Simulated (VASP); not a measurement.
A run of VASP 6.6.1 is set up as follows.

Contents of POSCAR:

```
PbSe
1.0
    0.0000000000      3.0696893645      3.0696893645
    3.0696893645      0.0000000000      3.0696893645
    3.0696893645      3.0696893645      0.0000000000
Pb Se
1 1
Direct
    0.0000000000      0.0000000000      0.0000000000
    0.5000000000      0.5000000000      0.5000000000
```

The input INCAR.step1:

```
ALGO     = Normal         # electronic algorithm
EDIFF    = 1E-8           # SCF threshold, eV
ENCUT    = 500            # plane-wave cutoff, eV
GGA      = PE             # functional
ISMEAR   = 0              # smearing method
LASPH    = T              # aspherical terms in the spheres
LCHARG   = F              # write CHGCAR
LREAL    = F              # projectors in reciprocal space
LWAVE    = T              # write WAVECAR
NELM     = 100            # most SCF steps
PREC     = Accurate       # precision mode
SIGMA    = 0.01           # smearing width, eV
```

Contents of INCAR.step2:

```
ALGO     = Exact          # electronic algorithm
EDIFF    = 1E-8           # SCF threshold, eV
ENCUT    = 500            # plane-wave cutoff, eV
GGA      = PE             # functional
ISMEAR   = 0              # smearing method
ISTART   = 1            
LASPH    = T              # aspherical terms in the spheres
LCHARG   = F              # write CHGCAR
LOPTICS  = T              # frequency-dependent dielectric function
LREAL    = F              # projectors in reciprocal space
LWAVE    = T              # write WAVECAR
NBANDS   = 87             # bands
NELM     = 1              # most SCF steps
PREC     = Accurate       # precision mode
SIGMA    = 0.01           # smearing width, eV
```

File INCAR.step3:

```
ALGO     = EVGW0          # electronic algorithm
EDIFF    = 1E-8           # SCF threshold, eV
ENCUT    = 500            # plane-wave cutoff, eV
ENCUTGW  = 60             # cutoff of the response function
GGA      = PE             # functional
ISMEAR   = 0              # smearing method
ISTART   = 1            
LASPH    = T              # aspherical terms in the spheres
LCHARG   = F              # write CHGCAR
LREAL    = F              # projectors in reciprocal space
LWAVE    = F              # write WAVECAR
NBANDS   = 87             # bands
NBANDSGW = 19           
NELMGW   = 1            
NOMEGA   = 48             # frequency points
PREC     = Accurate       # precision mode
PRECFOCK = Fast         
SIGMA    = 0.01           # smearing width, eV
```

Contents of KPOINTS:

```
k-points
0
Gamma
  4 4 4
```

Potentials or basis: VASP PAW PBE potentials, release 64 (Pb_d_GW, Se_GW).

Run with:

```console
$ cat potpaw_PBE.64/Pb_d_GW/POTCAR potpaw_PBE.64/Se_GW/POTCAR > POTCAR
$ cp INCAR.step1 INCAR
$ mpirun -np 1 vasp_std > vasp.out
$ cp INCAR.step2 INCAR
$ mpirun -np 1 vasp_std > vasp.out
$ cp INCAR.step3 INCAR
$ mpirun -np 1 vasp_std > vasp.out
```

Task: What does it give for the quasiparticle gap?

Result: 1.10 eV.

Task: Estimate the least direct quasiparticle gap.

Result: 1.10 eV.

Task: Estimate the band gap on the k mesh, mean-field level.

Result: 0.32 eV, direct.

Caveat: the k points lie up to 0.44 Å⁻¹ apart; screening cutoff and mesh are small and nothing is extrapolated, so the quasiparticle values aren't converged; spin-orbit coupling is left out, which moves the levels of the heavy elements. A k mesh can miss the band edges.

Cost: the VASP run behind this (2 atoms in its input) took 4.4 min (wall time) on one MPI rank of Intel Xeon 6975P-C. The host was shared, so the time is rough.

Follow-up:

The output of the VASP run above holds a warning:

```
Automatic setting of frequency mesh for GW failed. Frequency mesh
properly not suitable for determining QP energies. Consider
increasing number of kpoints.
```

The frequency grid, with NOMEGA = 48 and OMEGAMAX left to VASP, is too coarse for a Kohn–Sham gap of 0.32 eV. The warning speaks of k-points, but it appears when OMEGAMAX/NOMEGA is more than about half the Kohn–Sham gap, and a denser frequency grid ends it on the same k mesh.

The run was repeated with these lines in the INCAR, all else as before:

```
NOMEGA = 208
OMEGAMAX = 30
```

The warning no longer appears. A third run, with NOMEGA = 320, tests whether that is enough.

|  | first run | second run | third run |
| --- | --- | --- | --- |
| quasiparticle gap (eV) | 1.10 | 0.44 | 0.43 |

The coarse grid made the gap 0.66 eV wider than the second run's. Refining further moves it by only 0.01 eV, so about 0.43 eV is the value to keep from these settings. The k mesh, the bands and the response cutoff are unchanged, so this says nothing about their convergence.

All runs used VASP 6.6.1, the later ones in a build with local bug fixes that don't change this comparison. The second took 180 s on one core of an Intel Xeon 6975P-C, on a shared host.
